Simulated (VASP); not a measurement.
# Fe on the In site in InSe, part 2 of 9

Aim: the formation energy and local structure of Fe on the In site in InSe. The start is a cell from a database of measured crystal structures.

VASP 6.6.1, plane waves and PAW; the level of theory is named at each step.

So far. Step 2 (The host at zero pressure): The run ended after 12 ionic steps, 1.935 eV below its first step, once forces and stress met EDIFFG = -0.02. The relaxed cell has a = 4.029, c = 17.011 Å (conventional setting).

The database entry behind the starting cell differs from later determinations by our own check (c about 1.7 % long), so it need not match the best structure at ambient conditions.

## 3. Screening in the host

Level of this step: PBEsol; plane waves and PAW (In, Se) (VASP).

Charged cells interact with their images through the host's screening, so the correction needs its dielectric constant.

The input, INCAR:

```
SYSTEM = InSe
PREC = Accurate
ENCUT = 300
EDIFF = 1E-08
NELM = 120
ISMEAR = 0
SIGMA = 0.05
LREAL = .FALSE.
ALGO = Normal
GGA = PS
NBANDS = 26
LWAVE = .FALSE.
LCHARG = .FALSE.
KPAR = 4
LASPH = .TRUE.
LEPSILON = .TRUE.
IBRION = 8
NSW = 1
```

The input, POSCAR:

```
InSe
1.0
    4.0287370739      0.0000000000      0.0000000000
   -2.0143685370      3.4889886512      0.0000000000
    0.0000000000      0.0000000000     17.0109036546
In Se
4 4
Direct
    0.6666666667      0.3333333333      0.8313921078
    0.3333333333      0.6666666667      0.3313921078
    0.6666666667      0.3333333333      0.6686078922
    0.3333333333      0.6666666667      0.1686078922
    0.6666666667      0.3333333333      0.4070008612
    0.3333333333      0.6666666667      0.9070008612
    0.6666666667      0.3333333333      0.0929991388
    0.3333333333      0.6666666667      0.5929991388
```

The input, KPOINTS:

```
Automatic mesh
0
Gamma
7 7 2
0 0 0
```

Potentials, in the order of the species: In and Se (PBE family, release 64).

Started as:

```console
$ mpirun -np 4 vasp_std
```

The program printed:

```text
[banner, memory and clock lines left out]
running    4 mpi-ranks, on    1 nodes
 distrk:  each k-point on    1 cores,    4 groups
 distr:  one band on    1 cores,    1 groups

 POSCAR found type information on POSCAR InSe
 POSCAR found :  2 types and       8 ions
 [... a notice as in an earlier step ...]

 LDA part: xc-table for (Slater+PW92), standard interpolation
 POSCAR, INCAR and KPOINTS ok, starting setup
 FFT: planning ... GRIDC
 FFT: planning ... GRID_SOFT
 FFT: planning ... GRID
 WAVECAR not read
 entering main loop
       N       E                     dE             d eps       ncg     rms          rms(c)
DAV:   1     0.141002294902E+03    0.14100E+03   -0.94862E+03   832   0.708E+02
DAV:   2    -0.176053568030E+02   -0.15861E+03   -0.15295E+03  1104   0.148E+02
DAV:   3    -0.318634612821E+02   -0.14258E+02   -0.14172E+02  1082   0.491E+01
DAV:   4    -0.320792782904E+02   -0.21582E+00   -0.21535E+00  1026   0.687E+00
DAV:   5    -0.320829663790E+02   -0.36881E-02   -0.36844E-02  1108   0.821E-01    0.936E+00
DAV:   6    -0.312644423250E+02    0.81852E+00   -0.12325E+00   960   0.416E+00    0.576E+00
DAV:   7    -0.311281707820E+02    0.13627E+00   -0.68191E-01   916   0.276E+00    0.110E+00
DAV:   8    -0.311128427045E+02    0.15328E-01   -0.55510E-02  1052   0.995E-01    0.570E-01
DAV:   9    -0.311125818865E+02    0.26082E-03   -0.99573E-03   904   0.427E-01    0.157E-01
DAV:  10    -0.311126261137E+02   -0.44227E-04   -0.39294E-04  1136   0.865E-02    0.852E-02
DAV:  11    -0.311126952796E+02   -0.69166E-04   -0.19992E-04   930   0.626E-02    0.239E-02
DAV:  12    -0.311126971169E+02   -0.18373E-05   -0.64079E-06  1148   0.103E-02    0.103E-02
DAV:  13    -0.311126993760E+02   -0.22591E-05   -0.35576E-06   970   0.800E-03    0.330E-03
DAV:  14    -0.311126993392E+02    0.36816E-07   -0.26994E-07  1080   0.252E-03    0.897E-04
DAV:  15    -0.311126993610E+02   -0.21745E-07   -0.18602E-07   922   0.177E-03    0.776E-04
DAV:  16    -0.311126994293E+02   -0.68286E-07   -0.45709E-09   804   0.312E-04    0.123E-04
DAV:  17    -0.311126994190E+02    0.10313E-07   -0.12178E-09   524   0.152E-04    0.472E-05
DAV:  18    -0.311126994179E+02    0.10155E-08   -0.42588E-10   494   0.868E-05
   1 F= -.31112699E+02 E0= -.31112699E+02  d E =-.733646E-10
 Linear response reoptimize wavefunctions to high precision
DAV:   1    -0.311126994186E+02   -0.63983E-09   -0.93574E-11   488   0.423E-05
DAV:   2    -0.311126994185E+02    0.43883E-10   -0.23965E-11   488   0.160E-05
 Linear response G [H, r] |phi>, progress :
  Direction:   1
       N       E                     dE             d eps       ncg     rms
 LRF_COMMUTATOR internal error: the vector H(1)-e(1) S(1) |phi(0)> is not orthog
 onal to |phi(0)> (1.004553050864450E-004,5.960726703890806E-015)
 LRF_COMMUTATOR internal error: the vector H(1)-e(1) S(1) |phi(0)> is not orthog
 onal to |phi(0)> (-1.004553084793212E-004,7.424616477180734E-015)
 LRF_COMMUTATOR internal error: the vector H(1)-e(1) S(1) |phi(0)> is not orthog
 onal to |phi(0)> (1.056724530246614E-004,2.110356160656135E-014)
 LRF_COMMUTATOR internal error: the vector H(1)-e(1) S(1) |phi(0)> is not orthog
 onal to |phi(0)> (-1.056724928738829E-004,-2.477640488607324E-014)
RMM:   1    -0.184998166278E+03   -0.18500E+03    0.17623E+02  2077   0.818E+01
 LRF_COMMUTATOR internal error: the vector H(1)-e(1) S(1) |phi(0)> is not orthog
 onal to |phi(0)> (-1.010913925862215E-004,5.017514181915317E-014)
 LRF_COMMUTATOR internal error: the vector H(1)-e(1) S(1) |phi(0)> is not orthog
 onal to |phi(0)> (1.010913892373032E-004,6.626036525014811E-014)
 LRF_COMMUTATOR internal error: the vector H(1)-e(1) S(1) |phi(0)> is not orthog
 onal to |phi(0)> (-1.057347679786731E-004,-2.017179825952731E-014)
 LRF_COMMUTATOR internal error: the vector H(1)-e(1) S(1) |phi(0)> is not orthog
 onal to |phi(0)> (1.057347280605333E-004,-3.373299903297600E-014)
RMM:   2    -0.148699905872E+03    0.36298E+02   -0.34116E+01  1389   0.227E+01
 LRF_COMMUTATOR internal error: the vector H(1)-e(1) S(1) |phi(0)> is not orthog
 onal to |phi(0)> (-1.010913926274212E-004,1.064426324859369E-014)
 LRF_COMMUTATOR internal error: the vector H(1)-e(1) S(1) |phi(0)> is not orthog
 onal to |phi(0)> (1.010913891956594E-004,2.450817326860033E-014)
 LRF_COMMUTATOR internal error: the vector H(1)-e(1) S(1) |phi(0)> is not orthog
 onal to |phi(0)> (-1.057347679742178E-004,1.189543255564196E-014)
 LRF_COMMUTATOR internal error: the vector H(1)-e(1) S(1) |phi(0)> is not orthog
 onal to |phi(0)> (1.057347280618244E-004,5.356826093816380E-015)
RMM:   3    -0.149087841489E+03   -0.38794E+00   -0.10809E+00  1450   0.387E+00
RMM:   4    -0.149107148145E+03   -0.19307E-01   -0.31811E-02  1560   0.660E-01
RMM:   5    -0.149107701855E+03   -0.55371E-03   -0.18065E-03  1536   0.132E-01
RMM:   6    -0.149107737995E+03   -0.36139E-04   -0.27730E-04  1579   0.295E-02
RMM:   7    -0.149107739542E+03   -0.15472E-05   -0.20381E-04  1569   0.107E-02
RMM:   8    -0.149107741739E+03   -0.21977E-05   -0.22489E-04  1587   0.723E-03
RMM:   9    -0.149107743758E+03   -0.20185E-05   -0.30678E-04  1543   0.667E-03
RMM:  10    -0.149107743349E+03    0.40924E-06   -0.54869E-04  1447   0.657E-03
RMM:  11    -0.149107743277E+03    0.71688E-07   -0.13458E-04  1381   0.657E-03
RMM:  12    -0.149107744309E+03   -0.10319E-05   -0.87679E-05  1349   0.655E-03
 Linear response G [H, r] |phi>, progress :
  Direction:   2
       N       E                     dE             d eps       ncg     rms
RMM:   1    -0.207839190593E+03   -0.20784E+03   -0.11853E+02  2018   0.803E+01
RMM:   2    -0.172735699877E+03    0.35103E+02   -0.33406E+01  1405   0.220E+01
RMM:   3    -0.173234736929E+03   -0.49904E+00   -0.99216E-01  1438   0.367E+00
RMM:   4    -0.173255389346E+03   -0.20652E-01   -0.31391E-02  1571   0.638E-01
RMM:   5    -0.173255970949E+03   -0.58160E-03   -0.19880E-03  1547   0.128E-01
RMM:   6    -0.173255999254E+03   -0.28305E-04   -0.48628E-04  1591   0.291E-02
RMM:   7    -0.173256000644E+03   -0.13899E-05   -0.41939E-04  1563   0.109E-02
RMM:   8    -0.173256002342E+03   -0.16979E-05   -0.44352E-04  1596   0.759E-03
RMM:   9    -0.173256004185E+03   -0.18434E-05   -0.48833E-04  1544   0.706E-03
RMM:  10    -0.173256000972E+03    0.32126E-05   -0.66801E-04  1460   0.699E-03
RMM:  11    -0.173256007090E+03   -0.61178E-05   -0.14837E-04  1374   0.696E-03
 Linear response G [H, r] |phi>, progress :
  Direction:   3
       N       E                     dE             d eps       ncg     rms
RMM:   1    -0.192263642904E+03   -0.19226E+03    0.17353E+02  1947   0.823E+01
RMM:   2    -0.161592081748E+03    0.30672E+02   -0.40978E+01  1416   0.216E+01
[...]
Linear response to external field, progress :
  Direction:   3
       N       E                     dE             d eps       ncg     rms          rms(c)
RMM:   1    -0.772724396395E+01   -0.77272E+01   -0.48574E+01  1609   0.580E+00
RMM:   2    -0.158577148878E+02   -0.81305E+01   -0.26898E-01  1385   0.130E+00    0.628E+00
RMM:   3    -0.139329336538E+02    0.19248E+01   -0.25474E+00  1349   0.465E+00    0.227E+00
RMM:   4    -0.138771230195E+02    0.55811E-01   -0.33995E-01  1437   0.156E+00    0.107E+00
RMM:   5    -0.139817979272E+02   -0.10467E+00   -0.98672E-02  1445   0.110E+00    0.351E-01
RMM:   6    -0.140049572230E+02   -0.23159E-01   -0.66791E-03  1432   0.242E-01    0.236E-01
RMM:   7    -0.140343650786E+02   -0.29408E-01   -0.33939E-03  1401   0.259E-01    0.490E-02
RMM:   8    -0.140334408866E+02    0.92419E-03    0.15947E-04  1469   0.340E-02    0.306E-02
RMM:   9    -0.140352620038E+02   -0.18211E-02    0.26498E-04  1378   0.321E-02    0.635E-03
RMM:  10    -0.140353251681E+02   -0.63164E-04    0.27607E-04  1514   0.811E-03    0.420E-03
RMM:  11    -0.140353809237E+02   -0.55756E-04    0.16872E-04  1389   0.425E-03    0.956E-04
RMM:  12    -0.140353955537E+02   -0.14630E-04    0.10333E-04  1539   0.144E-03    0.426E-04
RMM:  13    -0.140353758284E+02    0.19725E-04    0.34360E-04  1537   0.967E-04    0.126E-04
RMM:  14    -0.140353946103E+02   -0.18782E-04    0.19093E-04  1377   0.767E-04    0.782E-05
RMM:  15    -0.140353957813E+02   -0.11710E-05    0.74411E-05  1328   0.756E-04    0.197E-05
RMM:  16    -0.140353974258E+02   -0.16445E-05    0.38993E-05  1187   0.748E-04    0.431E-06
 change of polarisation eV/A/(eV/A) component  3 :     0.000    -0.000    27.219
 dielectric tensor                  component  3 :     0.000    -0.000    21.599
 Linear response DOF=           4
 Linear response progress:
  Degree of freedom:   1/  4
       N       E                     dE             d eps       ncg     rms          rms(c)
RMM:   1    -0.719850663701E-02   -0.71985E-02   -0.63898E-03  4897   0.448E-01
RMM:   2    -0.671028267900E-02    0.48822E-03   -0.73916E-04  4531   0.103E-01    0.617E-02
RMM:   3    -0.661465944331E-02    0.95623E-04   -0.57870E-05  4593   0.184E-02    0.358E-02
RMM:   4    -0.652202450211E-02    0.92635E-04   -0.52287E-05  4388   0.183E-02    0.391E-03
RMM:   5    -0.651838364024E-02    0.36409E-05    0.14422E-06  4723   0.323E-03    0.154E-03
RMM:   6    -0.651840938180E-02   -0.25742E-07    0.17864E-06  4665   0.950E-04    0.197E-04
RMM:   7    -0.651856081669E-02   -0.15143E-06    0.56056E-07  4842   0.167E-04    0.102E-04
RMM:   8    -0.651849918051E-02    0.61636E-07    0.21898E-07  4625   0.131E-04    0.235E-05
RMM:   9    -0.651848105625E-02    0.18124E-07    0.15004E-07  5021   0.395E-05    0.101E-05
RMM:  10    -0.651849625169E-02   -0.15195E-07   -0.51397E-09  4737   0.353E-05    0.259E-06
RMM:  11    -0.651849733441E-02   -0.10827E-08   -0.23952E-08  4940   0.260E-05    0.104E-06
 first order change of Fermi-energy   0.47319E-05
 force on displaced ion       1 direction 1 :  -5.273  -0.001  -0.000
 Born effective charge ion    1 direction 1 :   2.428   0.000  -0.000
 Linear response progress:
  Degree of freedom:   2/  4
       N       E                     dE             d eps       ncg     rms          rms(c)
RMM:   1    -0.156061207557E-01   -0.15606E-01   -0.86001E-03  1931   0.480E-01
RMM:   2    -0.137322666315E-01    0.18739E-02   -0.14593E-03  1367   0.132E-01    0.847E-02
RMM:   3    -0.133996003851E-01    0.33267E-03   -0.38172E-04  1471   0.352E-02    0.548E-02
RMM:   4    -0.131417057682E-01    0.25789E-03   -0.70791E-05  1466   0.369E-02    0.187E-02
RMM:   5    -0.130971487030E-01    0.44557E-04   -0.14626E-05  1492   0.161E-02    0.817E-03
RMM:   6    -0.131019000487E-01   -0.47513E-05   -0.41325E-05  1477   0.439E-03    0.222E-03
RMM:   7    -0.131019694282E-01   -0.69379E-07   -0.21351E-05  1516   0.126E-03    0.857E-04
RMM:   8    -0.131019970976E-01   -0.27669E-07   -0.12708E-05  1414   0.788E-04    0.173E-04
RMM:   9    -0.131008980595E-01    0.10990E-05   -0.27247E-06  1544   0.143E-04    0.892E-05
RMM:  10    -0.131007979799E-01    0.10008E-06   -0.20484E-06  1413   0.140E-04    0.243E-05
RMM:  11    -0.131007443878E-01    0.53592E-07   -0.15165E-06  1575   0.521E-05    0.942E-06
RMM:  12    -0.131007416462E-01    0.27416E-08   -0.12905E-06  1534   0.402E-05    0.393E-06
RMM:  13    -0.131007235108E-01    0.18135E-07   -0.10587E-06  1617   0.365E-05    0.189E-06
RMM:  14    -0.131007226647E-01    0.84603E-09   -0.11923E-06  1562   0.344E-05    0.431E-07
RMM:  15    -0.131007095039E-01    0.13161E-07   -0.11592E-06  1442   0.340E-05    0.137E-07
RMM:  16    -0.131006992859E-01    0.10218E-07   -0.11585E-06  1318   0.339E-05    0.930E-08
 first order change of Fermi-energy   0.80313E-01
 force on displaced ion       1 direction 3 :  -0.000  -0.000 -11.625
 Born effective charge ion    1 direction 3 :   0.000   0.000   1.084
 Linear response progress:
  Degree of freedom:   3/  4
       N       E                     dE             d eps       ncg     rms          rms(c)
RMM:   1    -0.797923859694E-01   -0.79792E-01    0.91012E-02  5606   0.124E+00
RMM:   2    -0.799889415251E-01   -0.19656E-03   -0.25716E-03  4332   0.200E-01    0.819E-02
RMM:   3    -0.801569743959E-01   -0.16803E-03   -0.13601E-04  4659   0.386E-02    0.463E-02
RMM:   4    -0.803854686275E-01   -0.22849E-03   -0.53345E-05  4559   0.269E-02    0.569E-03
RMM:   5    -0.803700744345E-01    0.15394E-04   -0.16531E-06  4766   0.476E-03    0.253E-03
RMM:   6    -0.803631177233E-01    0.69567E-05   -0.30658E-07  4635   0.117E-03    0.845E-04
RMM:   7    -0.803694454169E-01   -0.63277E-05    0.18789E-07  4340   0.733E-04    0.324E-04
RMM:   8    -0.803694778476E-01   -0.32431E-07    0.15542E-07  4870   0.275E-04    0.444E-05
RMM:   9    -0.803690518243E-01    0.42602E-06    0.27599E-07  4661   0.154E-04    0.201E-05
RMM:  10    -0.803693351936E-01   -0.28337E-06    0.21841E-07  4787   0.120E-04    0.629E-06
RMM:  11    -0.803693326462E-01    0.25475E-08    0.41118E-08  5198   0.105E-04    0.165E-06
 first order change of Fermi-energy  -0.43123E-04
 force on displaced ion       5 direction 1 :  -5.451  -0.001  -0.000
 Born effective charge ion    5 direction 1 :  -2.496   0.000  -0.000
 Linear response progress:
  Degree of freedom:   4/  4
       N       E                     dE             d eps       ncg     rms          rms(c)
RMM:   1    -0.108288800448E+00   -0.10829E+00    0.87214E-02  1718   0.124E+00
RMM:   2    -0.106742492835E+00    0.15463E-02   -0.22612E-03  1319   0.195E-01    0.874E-02
RMM:   3    -0.106580835766E+00    0.16166E-03   -0.19260E-04  1442   0.425E-02    0.505E-02
RMM:   4    -0.106534225974E+00    0.46610E-04   -0.16556E-04  1464   0.273E-02    0.215E-02
RMM:   5    -0.106519055214E+00    0.15171E-04   -0.56343E-05  1499   0.144E-02    0.783E-03
RMM:   6    -0.106510186685E+00    0.88685E-05   -0.10794E-06  1439   0.386E-03    0.284E-03
RMM:   7    -0.106512206458E+00   -0.20198E-05   -0.18851E-06  1493   0.156E-03    0.677E-04
RMM:   8    -0.106513670266E+00   -0.14638E-05   -0.17558E-06  1475   0.549E-04    0.251E-04
RMM:   9    -0.106514418906E+00   -0.74864E-06   -0.10962E-06  1493   0.259E-04    0.803E-05
RMM:  10    -0.106514668716E+00   -0.24981E-06   -0.48552E-07  1473   0.174E-04    0.356E-05
RMM:  11    -0.106514658773E+00    0.99426E-08   -0.27080E-07  1591   0.988E-05    0.117E-05
RMM:  12    -0.106514721996E+00   -0.63223E-07   -0.53874E-07  1589   0.896E-05    0.352E-06
RMM:  13    -0.106514725149E+00   -0.31528E-08   -0.20951E-07  1674   0.844E-05    0.143E-06
RMM:  14    -0.106514721408E+00    0.37410E-08   -0.28703E-07  1621   0.831E-05    0.506E-07
RMM:  15    -0.106514718303E+00    0.31054E-08   -0.32041E-07  1510   0.828E-05    0.182E-07
RMM:  16    -0.106514719250E+00   -0.94784E-09   -0.27892E-07  1444   0.827E-05    0.814E-08
 first order change of Fermi-energy  -0.34800E+00
 force on displaced ion       5 direction 3 :  -0.000   0.000  -6.897
 Born effective charge ion    5 direction 3 :   0.000   0.000  -1.193
 Born effective charges drift removed
 Linear response finished
```

Run time: 6.3 min. Hardware: 4 MPI ranks of Intel Xeon Platinum 8488C (Sapphire Rapids), shared host; peak memory 1.9 GiB; 25 min of CPU time.

## A fault in the set-up: too coarse a k mesh for the dielectric tensor

The dielectric tensor of the dielectric run in step 3 comes from a 7×7×2 mesh. It converges far more slowly with the k mesh than the energy does, because the transitions with the least energy weigh most and often lie in a small part of the zone. VASP doesn't warn of that, so only denser meshes can show it.

The rerun has a denser mesh (without the modes, to save time). Changes to INCAR:

```diff
-KPAR = 4
-IBRION = 8
-NSW = 1
```

KPOINTS:

```
Automatic mesh
0
Gamma
42 42 12
0 0 0
```

VASP rounds the bands to 32 for these ranks. The runs of the test:

| run | k mesh | ε∞ zz | wall time |
| --- | --- | --- | --- |
| first run | 7×7×2 | 21.599 | 6.3 min |
| the same again | 7×7×2 | 21.599 | 1.9 min (on 32 ranks) |
| test | 11×11×3 | 11.596 | 83 s (on 32 ranks) |
| test | 14×14×4 | 9.735 | 2.7 min (on 32 ranks) |
| test | 21×21×6 | 8.780 | 5.8 min (on 32 ranks) |
| test | 28×28×8 | 8.593 | 11 min (on 32 ranks) |
| rerun | 42×42×12 | 8.524 | 1.6 h |

The last two rows agree within 0.069 in ε∞, so these results are converged in this setting to about that. The first run was on 4 MPI ranks of Intel Xeon Platinum 8488C (Sapphire Rapids), shared host. The new runs used another build of VASP 6.6.1, and the rerun was on 8 MPI ranks of AMD EPYC (Zen 5) in a virtual machine, shared host.

ε∞ zz goes from 21.599 to 8.524 (-60.5 %). These values supersede the first ones. Other numbers and conclusions above still rest on the first settings, and may be off too.

(Continued in part 3 of 9.)

[Lines on the potential files, build, host, timing and source positions are cut from VASP's logs without a mark.]

[Logs are printed without paths, hosts, clocks, repeated set-up lines and the standing remarks that a program may print on its own settings, such as how far it seeks lower states.]

[Hosts, paths, dates, database ids (printed as entryN), source tags and the programs' standing remarks are cut or masked in the printed files.]

[In band tables of VASP the shares of atoms and orbitals are scaled to a sum of 1 inside the atoms' spheres.]

[Runs that stopped without an error message from VASP are left out.]
